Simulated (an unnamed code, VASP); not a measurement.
**Two plane-wave programs on Co**

INCAR

```
PREC     = Accurate       # precision mode
ENCUT    = 600            # plane-wave cutoff, eV
EDIFF    = 1E-6           # SCF threshold, eV
ISMEAR   = -1             # smearing method
SIGMA    = 0.1            # smearing width, eV
LREAL    = F              # projectors in reciprocal space
LASPH    = T              # aspherical terms in the spheres
NELM     = 100            # most SCF steps
ALGO     = Normal         # electronic algorithm
ISIF     = 3              # what is computed and relaxed
LWAVE    = F              # write WAVECAR
LCHARG   = F              # write CHGCAR
GGA      = CA             # functional
IBRION   = 2              # ionic algorithm
NSW      = 80             # ionic steps
EDIFFG   = -0.01          # ionic threshold
```

Contents of KPOINTS:

```
regular mesh
0
Gamma
  14 14 4
```

Contents of POSCAR:

```
Co
1.0
    2.5018845205      0.0000000000      0.0000000000
   -1.2509422603      2.1666955521      0.0000000000
    0.0000000000      0.0000000000      8.1711548441
Co
4
Direct
    0.0000000000      0.0000000000      0.0000000000
    0.0000000000      0.0000000000      0.5000000000
    0.3333333333      0.6666666667      0.2500000000
    0.6666666667      0.3333333333      0.7500000000
```

Input for the unnamed code:

```yaml
crystal:
  lattice:
    - [2.5018845205, 0.0, 0.0]
    - [-1.2509422603, 2.1666955521, 0.0]
    - [0.0, 0.0, 8.1711548441]
  atoms:
    - { symbol: Co, position: [0.0, 0.0, 0.0] }
    - { symbol: Co, position: [0.0, 0.0, 0.5] }
    - { symbol: Co, position: [0.3333333333, 0.6666666667, 0.25] }
    - { symbol: Co, position: [0.6666666667, 0.3333333333, 0.75] }
hamiltonian:
  xc: lda
  pseudopotentials:
    kind: paw
    paw:
      Co: "pseudopotentials/Co.paw"
basis:
  ecutwfc: 420
  fft_grid_basis: typed
kpoints:
  mp_grid: { grid: [14, 14, 4], shift: [0, 0, 0] }
magnetization:
  spin_polarized: false
scf:
  occupations: { method: fermi_dirac, width: 0.1 }
relax:
  max_steps: 60
  f_tol: 0.01
  cell: {}
```

Alike in both runs: task relaxation of cell and atoms; functional LDA; k mesh 14 × 14 × 4; occupations fermi-dirac, width 0.1 eV; no spin polarisation.

|  | VASP | unnamed code |
| --- | --- | --- |
| version | VASP 6.6.1 | unnamed code |
| potentials or method | VASP PAW LDA potentials, release 64 (Co), cutoff 600 eV | plane waves (420 eV) with PAW, scalar-relativistic |
| valence electrons in the cell | 36 | 68 |

|  | VASP | unnamed code | unnamed code less VASP |
| --- | --- | --- | --- |
| relaxed volume (Å³/atom) | 9.60 | 9.63 | +0.030 |
| relaxed cell length with the largest relative difference (Å) | 7.772 | 7.781 | +0.0092 |

The unnamed code warns that its potentials were made for another functional, while VASP's fit it. LDA's correlation is that of Perdew and Zunger in VASP and of Perdew and Wang (1992) in the unnamed code. VASP's potentials hold 36 valence electrons a cell and the unnamed code's 68, so a difference there can come from the potentials and not from the codes.

Noted on VASP's run: too few bands were computed for a metal, which may touch its energy and stress.

Follow-up:

The output of the VASP run above holds a warning:

```
Your highest band is occupied at some k-points! Unless you are
performing a calculation for an insulator or semiconductor, without
unoccupied bands, you have included TOO FEW BANDS!! Please increase
the parameter NBANDS in file INCAR to ensure that the highest band
is unoccupied at all k-points. It is always recommended to include
a few unoccupied bands to accelerate the convergence of
molecular-dynamics runs (even for insulators or semiconductors),
since the presence of unoccupied bands improves wavefunction
prediction and helps to suppress 'band-crossings'.
```

With 22 bands the highest one wasn't always empty. A run without an empty band can't tell whether further states should be occupied, and if they should, its results are off.

The run was repeated with this line in the INCAR, all else as before:

```
NBANDS = 31
```

The warning no longer appears.

|  | first run | second run |
| --- | --- | --- |
| relaxed volume per atom (Å³) | 9.60 | 9.60 |
| relaxed length of the third cell vector (Å) | 7.772 | 7.775 |

Here the values hardly move, which could only be known by checking.

Both runs used VASP 6.6.1, the later one in a build with local bug fixes.
